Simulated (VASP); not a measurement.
# Al9O in VASP: relaxation of the atoms with PBE

Aim: the relaxation of the atoms of Al9O with PBE.

All numbers are computed with VASP 6.6.1; they aren't measurements. Logs are shortened: lines on timing, memory, paths and dates and some standing lists are left out, and cuts for length are marked.

## 1. The cell of the first run

The cell holds a slab with vacuum, 10 atoms: a = 2.854 Å, b = 2.854 Å, c = 34.261 Å, α = 90.00°, β = 90.00°, γ = 120.00°.

## 2. Relaxation of the atoms, PBE

INCAR

```
SYSTEM = Al9O
  PREC = Accurate
  ENCUT = 520
  EDIFF = 1E-6
  ISMEAR = 0
  SIGMA = 0.1
  LREAL = .False.
  LASPH = .True.
  NELM = 100
  ALGO = Fast
  ISIF = 2
  LWAVE = .False.
  LCHARG = .False.
  LDIPOL = .True.
  IDIPOL = 3
  DIPOL = 0.5 0.5 0.421
  GGA = PE
  IBRION = 2
  NSW = 36
  EDIFFG = -0.025
  KPAR = 4
```

KPOINTS

```
regular mesh
0
Gamma
  9 9 1
  0 0 0
```

POSCAR

```
Al9O
1.0
    2.8535431553      0.0000000000      0.0000000000
   -1.4267715777      2.4712408633      0.0000000000
    0.0000000000      0.0000000000     34.2605581409
Al O
9 1
Selective dynamics
Direct
    0.3333333333      0.6666666667      0.1167523303  F F F
    0.0000000000      0.0000000000      0.1852090272  F F F
    0.6666666667      0.3333333333      0.2536657241  F F F
    0.0000000000      0.0000000000      0.3221224210  F F F
    0.3333333333      0.6666666667      0.3899858410  F F F
    0.0000000000      0.0000000000      0.4578168561  F F F
    0.6666666667      0.3333333333      0.5268325031  F F F
    0.0000000000      0.0000000000      0.5950901736  F F F
    0.3333333333      0.6666666667      0.6643370504  F F F
    0.5000000000      1.3333333333      0.6953937289  F F T
```

Potentials or basis: VASP PAW PBE potentials, release 64 (Al, O).

Launch:

```
$ cat potpaw_PBE.64/Al/POTCAR potpaw_PBE.64/O/POTCAR > POTCAR
$ mpirun -np 4 vasp_std > vasp.out
```

OUTCAR:

```text
SYSTEM = Al9O
   PREC = Accurate
   ENCUT = 520
   EDIFF = 1E-6
   ISMEAR = 0
   LREAL = .False.
   LASPH = .True.
   NELM = 100
   ISIF = 2
   GGA = PE
   IBRION = 2
   NSW = 36
   EDIFFG = -0.025

 ion  position               nearest neighbor table
   1  0.333  0.667  0.117-   2 2.87   2 2.87   2 2.87
   2  0.000  0.000  0.185-   1 2.87   3 2.87   3 2.87   1 2.87   3 2.87   1 2.87
   3  0.667  0.333  0.254-   2 2.87   4 2.87   2 2.87   4 2.87   2 2.87   4 2.87
   4  0.000  0.000  0.322-   5 2.85   5 2.85   5 2.85   3 2.87   3 2.87   3 2.87
   5  0.333  0.667  0.390-   6 2.85   6 2.85   6 2.85   4 2.85   4 2.85   4 2.85
   6  0.000  0.000  0.458-   5 2.85   5 2.85   5 2.85   7 2.88   7 2.88   7 2.88
   7  0.667  0.333  0.527-   8 2.86   8 2.86   8 2.86   6 2.88   6 2.88   6 2.88
   8  0.000  0.000  0.595-   7 2.86   7 2.86   7 2.86   9 2.89   9 2.89   9 2.89
   9  0.333  0.667  0.664-  10 1.65  10 2.02  10 2.33   8 2.89   8 2.89   8 2.89
  10  0.500  0.333  0.695-   9 1.65   9 2.02   9 2.33

  LATTYP: Found a hexagonal cell.
 ALAT       =     2.8535431553
 C/A-ratio  =    12.0063220622

  Lattice vectors:

 A1 = (   2.8535431553,   0.0000000000,   0.0000000000)
 A2 = (  -1.4267715777,   2.4712408633,   0.0000000000)
 A3 = (   0.0000000000,   0.0000000000,  34.2605581409)

Analysis of symmetry for initial positions (statically):
=====================================================================
 Subroutine PRICEL returns:
 Original cell was already a primitive cell.

 Routine SETGRP: Setting up the symmetry group for a
 hexagonal supercell.

 Subroutine GETGRP returns: Found  1 space group operations
 (whereof  1 operations were pure point group operations)
 out of a pool of 24 trial point group operations.

The static configuration has the point symmetry C_1 .

Analysis of symmetry for dynamics (positions and initial velocities):
=====================================================================
 Subroutine PRICEL returns:
 Original cell was already a primitive cell.

 Routine SETGRP: Setting up the symmetry group for a
 hexagonal supercell.

 Subroutine GETGRP returns: Found  1 space group operations
 (whereof  1 operations were pure point group operations)
 out of a pool of 24 trial point group operations.

The dynamic configuration has the point symmetry C_1 .

Analysis of constrained symmetry for selective dynamics:
=====================================================================
 Subroutine PRICEL returns:
 Original cell was already a primitive cell.

 Routine SETGRP: Setting up the symmetry group for a
 hexagonal supercell.

 Subroutine GETGRP returns: Found  1 space group operations
 (whereof  1 operations were pure point group operations)
 out of a pool of 24 trial point group operations.

The constrained configuration has the point symmetry C_1 .

 Subroutine INISYM returns: Found  1 space group operations
 (whereof  1 operations are pure point group operations),
 and found     1 'primitive' translations

----------------------------------------------------------------------------------------

                                     Primitive cell

  volume of cell :     241.5983

  direct lattice vectors                    reciprocal lattice vectors
     2.853543155  0.000000000  0.000000000     0.350441520  0.202327506  0.000000000
    -1.426771578  2.471240863  0.000000000     0.000000000  0.404655012  0.000000000
     0.000000000  0.000000000 34.260558141     0.000000000  0.000000000  0.029188083

  length of vectors
     2.853543155  2.853543155 34.260558141     0.404655012  0.404655012  0.029188083

  position of ions in fractional coordinates (direct lattice)
     0.333333333  0.666666667  0.116752330
     0.000000000  0.000000000  0.185209027
     0.666666667  0.333333333  0.253665724
     0.000000000  0.000000000  0.322122421
     0.333333333  0.666666667  0.389985841
     0.000000000  0.000000000  0.457816856
     0.666666667  0.333333333  0.526832503
     0.000000000  0.000000000  0.595090174
     0.333333333  0.666666667  0.664337050
     0.500000000  0.333333333  0.695393729

  ion indices of the primitive-cell ions
   primitive index   ion index
                 1           1
                 2           2
                 3           3
                 4           4
                 5           5
                 6           6
                 7           7
                 8           8
                 9           9
                10          10

----------------------------------------------------------------------------------------

 KPOINTS: regular mesh

Automatic generation of k-mesh.
 Grid dimensions read from file:
 generate k-points for:    9    9    1

 Generating k-lattice:

  Cartesian coordinates                     Fractional coordinates (reciprocal lattice)
     0.038937947  0.022480834  0.000000000     0.111111111  0.000000000  0.000000000
     0.000000000  0.044961668  0.000000000     0.000000000  0.111111111  0.000000000
     0.000000000  0.000000000  0.029188083     0.000000000  0.000000000  1.000000000

  Length of vectors
     0.044961668  0.044961668  0.029188083

  Shift w.r.t. Gamma in fractional coordinates (k-lattice)
     0.000000000  0.000000000  0.000000000

 Subroutine IBZKPT returns following result:
 ===========================================

 Found     41 irreducible k-points:

 Following reciprocal coordinates:
            Coordinates               Weight
  0.000000  0.000000  0.000000      1.000000
  0.111111 -0.000000  0.000000      2.000000
  0.000000  0.111111  0.000000      2.000000
 -0.111111  0.111111  0.000000      2.000000
  0.222222 -0.000000  0.000000      2.000000
  0.000000  0.222222  0.000000      2.000000
[... 16 lines left out ...]
  0.333333  0.111111  0.000000      2.000000
 -0.111111  0.444444  0.000000      2.000000
 [... further k-points ...]
   k-points           NKPTS =     41   k-points in BZ     NKDIM =     41   number of bands    NBANDS=     22
   number of dos      NEDOS =    301   number of ions     NIONS =     10
   total plane-waves  NPLWV = 147456
   dimension x,y,z NGX =    24 NGY =   24 NGZ =  256
   dimension x,y,z NGXF=    48 NGYF=   48 NGZF=  512
   ions per type =               9   1
   NGX,Y,Z   is equivalent  to a cutoff of  13.98, 13.98, 12.42 a.u.
   NGXF,Y,Z  is equivalent  to a cutoff of  27.96, 27.96, 24.84 a.u.
 SYSTEM =  Al9O
   PREC   = accura    normal or accurate (medium, high low for compatibility)
   ISTART =      0    job   : 0-new  1-cont  2-samecut
   ICHARG =      2    charge: 1-file 2-atom 10-const
   ISPIN  =      1    spin polarized calculation?
   LNONCOLLINEAR =      F non collinear calculations
   LSORBIT =      F    spin-orbit coupling
   LASPH  =      T    aspherical Exc in radial PAW
   ENCUT  =  520.0 eV  38.22 Ry    6.18 a.u.   5.31  5.31 63.70*2*pi/ulx,y,z
   NELM   =    100;   NELMIN=  2; NELMDL= -5     # of ELM steps
   EDIFF  = 0.1E-05   stopping-criterion for ELM
   LREAL  =      F    real-space projection
   EDIFFG = -.3E-01   stopping-criterion for IOM
   NSW    =     36    number of steps for IOM
   IBRION =      2    ionic relax: 0-MD 1-quasi-New 2-CG
   NFREE  =      1    steps in history (QN), initial steepest desc. (CG)
   ISIF   =      2    stress and relaxation
   ISYM   =      2    0-nonsym 1-usesym 2-fastsym
   POTIM  = 0.5000    time-step for ionic-motion
   TEBEG  =    0.0;   TEEND  =   0.0 temperature during run
   PSTRESS=    0.0 pullay stress
   NELECT =      33.0000    total number of electrons
   NUPDOWN=      -1.0000    fix difference up-down
   EMIN   =  10.00;   EMAX   =-10.00  energy-range for DOS
   EFERMI =   0.00;   METHOD = LEGACY
   ISMEAR =     0;   SIGMA  =   0.10  broadening in eV -4-tet -1-fermi 0-gaus
   EFERMI_NEDOS =   21; number of points for ismear=-14 and -15
   IALGO  =     68    algorithm
   IMIX   =      4    mixing-type and parameters
     AMIX     =   0.40;   BMIX     =  1.00
     AMIX_MAG =   1.60;   BMIX_MAG =  1.00
  volume/ion in A,a.u.               =      24.16       163.04
  Fermi-wavevector in a.u.,A,eV,Ry     =   0.843105  1.593237  9.671368  0.710825
  Thomas-Fermi vector in A             =   1.957919
   LORBIT       =      0    0 simple, 1 ext, 2 COOP (PROOUT), +10 PAW based schemes
   GGA     = PE    functional components
   LHFCALC =     F    Hartree Fock is set to
   AEXX    =    0.0000 exact exchange contribution
   IVDW    =     0    specifies the selected vdW correction
   LEPSILON=     F    determine dielectric tensor
   LRPA    =     F    only Hartree local field effects (RPA)
 conjugate gradient relaxation of ions
 non-spin polarized calculation
 RMM-DIIS sequential band-by-band and
 Gauss-broadening in eV      SIGMA  =   0.10
  energy-cutoff  :      520.00
  volume of cell :      241.60
 maximum number of plane-waves:      6547
 NGX is ok and might be reduce to    24
   NGX = 11   NGY = 11   NGZ =127

 dipolmoment           0.000000      0.000000     -0.116163 electrons x Angstroem

--------------------------------------- Ionic step        1  -------------------------------------------

 number of electron      32.9999996 magnetization

 Free energy of the ion-electron system (eV)
  ---------------------------------------------------
  ext. energy  EPLUGINS =         0.00000000
  ---------------------------------------------------
  free energy    TOTEN  =       -40.99487990 eV

  energy without entropy =      -40.96841089  energy(sigma->0) =      -40.98164540

------------------------ aborting loop because EDIFF is reached ----------------------------------------

  FORCE on cell =-STRESS in cart. coord.  units (eV):
  Direction    XX          YY          ZZ          XY          YZ          ZX
  --------------------------------------------------------------------------------------
  -------------------------------------------------------------------------------------
  Total        1.3685419      0.4897251     -1.3924523     -1.0162962     -2.5629439      3.3978514
  in kB        9.0755869      3.2476485     -9.2341506     -6.7396439    -16.9963524     22.5331033
  external PRESSURE =       1.0296949 kB  Pullay stress =       0.0000000 kB
[... 73 lines left out ...]
  energy  without entropy=      -41.0564164845  energy(sigma->0) =      -41.06943899

--------------------------------------- Ionic step        3  -------------------------------------------

 number of electron      33.0000003 magnetization

 dipolmoment           0.000000      0.000000      0.134954 electrons x Angstroem

 Free energy of the ion-electron system (eV)
  ---------------------------------------------------
  ext. energy  EPLUGINS =         0.00000000
  ---------------------------------------------------
  free energy    TOTEN  =       -41.08267501 eV

  energy without entropy =      -41.05665330  energy(sigma->0) =      -41.06966416

 E-fermi :   2.8146     XC(G=0):  -6.9890

 val. band max:        2.8074032187   @ k =  -0.1111   0.4444   0.0000
 cond. band min:       2.8148316041   @ k =  -0.4444   0.3333   0.0000
 fundamental gap:      0.0074283854
 Fermi energy:         2.8145993989

 k-point     1 :       0.0000    0.0000    0.0000
  band No.  band energies     occupation
      1     -16.3338      2.00000
      2      -8.2529      2.00000
      3      -7.9730      2.00000
      4      -7.5883      2.00000
      5      -6.9890      2.00000
      6      -6.2423      2.00000
[... 574 lines left out ...]
      6      -3.0060      2.00000
[... 14 lines left out ...]
     21       4.5642      0.00000
     22       4.9998      0.00000

 [... further k-points ...]

------------------------ aborting loop because EDIFF is reached ----------------------------------------

 vacuum level on the upper side and lower side of the slab       (xc-potential included)         1.693        -1.721

  FORCE on cell =-STRESS in cart. coord.  units (eV):
  Direction    XX          YY          ZZ          XY          YZ          ZX
  --------------------------------------------------------------------------------------
  -------------------------------------------------------------------------------------
  Total        2.4516508      1.3947993      0.6013740     -2.1265616     -3.3945822      4.4807159
  in kB       16.2583038      9.2497146      3.9880563    -14.1024510    -22.5114237     29.7141993
  external PRESSURE =       9.8320249 kB  Pullay stress =       0.0000000 kB

 VOLUME and BASIS-vectors are now :
 -----------------------------------------------------------------------------
  energy-cutoff  :      520.00
  volume of cell :      241.60
      direct lattice vectors                 reciprocal lattice vectors
     2.853543155  0.000000000  0.000000000     0.350441520  0.202327506  0.000000000
    -1.426771578  2.471240863  0.000000000     0.000000000  0.404655012  0.000000000
     0.000000000  0.000000000 34.260558141     0.000000000  0.000000000  0.029188083
[... 16 lines left out ...]
  FREE ENERGIE OF THE ION-ELECTRON SYSTEM (eV)
  ---------------------------------------------------
  free  energy   TOTEN  =       -41.0826750094 eV

  energy  without entropy=      -41.0566533049  energy(sigma->0) =      -41.06966416

 reached required accuracy - stopping structural energy minimisation

 vacuum level on the upper side and lower side of the slab        10.342         6.875
```

It took 7.4 min on 4 MPI ranks of Oxide Virtual Turin-like, shared host; peak memory 0.49 GiB.

Results:

```yaml
Free_energy: -41.0827 eV
Energy_gained_by_relaxing: 8.8 meV/atom
Ionic_steps: 3
```

Step by step:
| step | energy change (eV) | largest force on free atoms (eV/Å) | pressure (GPa) |
| --- | --- | --- | --- |
| 1 | 0.0000 | 1.8353 | 0.10 |
| 2 | -0.0876 | 0.0950 | 0.94 |
| 3 | -0.0878 | 0.0008 | 0.98 |

Final structure:
```xyz
10
Lattice="2.8535 0.0000 0.0000 -1.4268 2.4712 0.0000 0.0000 0.0000 34.2606" Properties=species:S:1:pos:R:3 pbc="T T T"
Al    0.0000    1.6475    4.0000
Al    0.0000    0.0000    6.3454
Al    1.4268    0.8237    8.6907
Al    0.0000    0.0000   11.0361
Al    0.0000    1.6475   13.3611
Al    0.0000    0.0000   15.6851
Al    1.4268    0.8237   18.0496
Al    0.0000    0.0000   20.3881
Al    0.0000    1.6475   22.7606
O     0.9512    0.8237   23.7316
```

Caveat: the highest band isn't always empty, so the run may have too few bands.

Refining the calculation:

There is a warning in the output of the VASP run above:

```
Your highest band is occupied at some k-points! Unless you are
performing a calculation for an insulator or semiconductor, without
unoccupied bands, you have included TOO FEW BANDS!! Please increase
the parameter NBANDS in file INCAR to ensure that the highest band
is unoccupied at all k-points. It is always recommended to include
a few unoccupied bands to accelerate the convergence of
molecular-dynamics runs (even for insulators or semiconductors),
since the presence of unoccupied bands improves wavefunction
prediction and helps to suppress 'band-crossings'.
```

With 22 bands the highest one wasn't always empty. A run without an empty band can't tell whether further states should be occupied, and if they should, its results are off.

The run was repeated with this line in the INCAR, all else as before:

```
NBANDS = 31
```

The warning no longer appears.

|  | first run | second run |
| --- | --- | --- |
| energy per atom, σ → 0 (eV) | -4.1070 | -4.1070 |
| pressure (GPa) | 0.98 | 0.98 |

Here the values hardly move, which could only be known by checking.

Both runs used VASP 6.6.1, the later one in a build with local bug fixes. The second took 42 min on one core of an Intel Xeon Platinum 8375C, on a shared host.
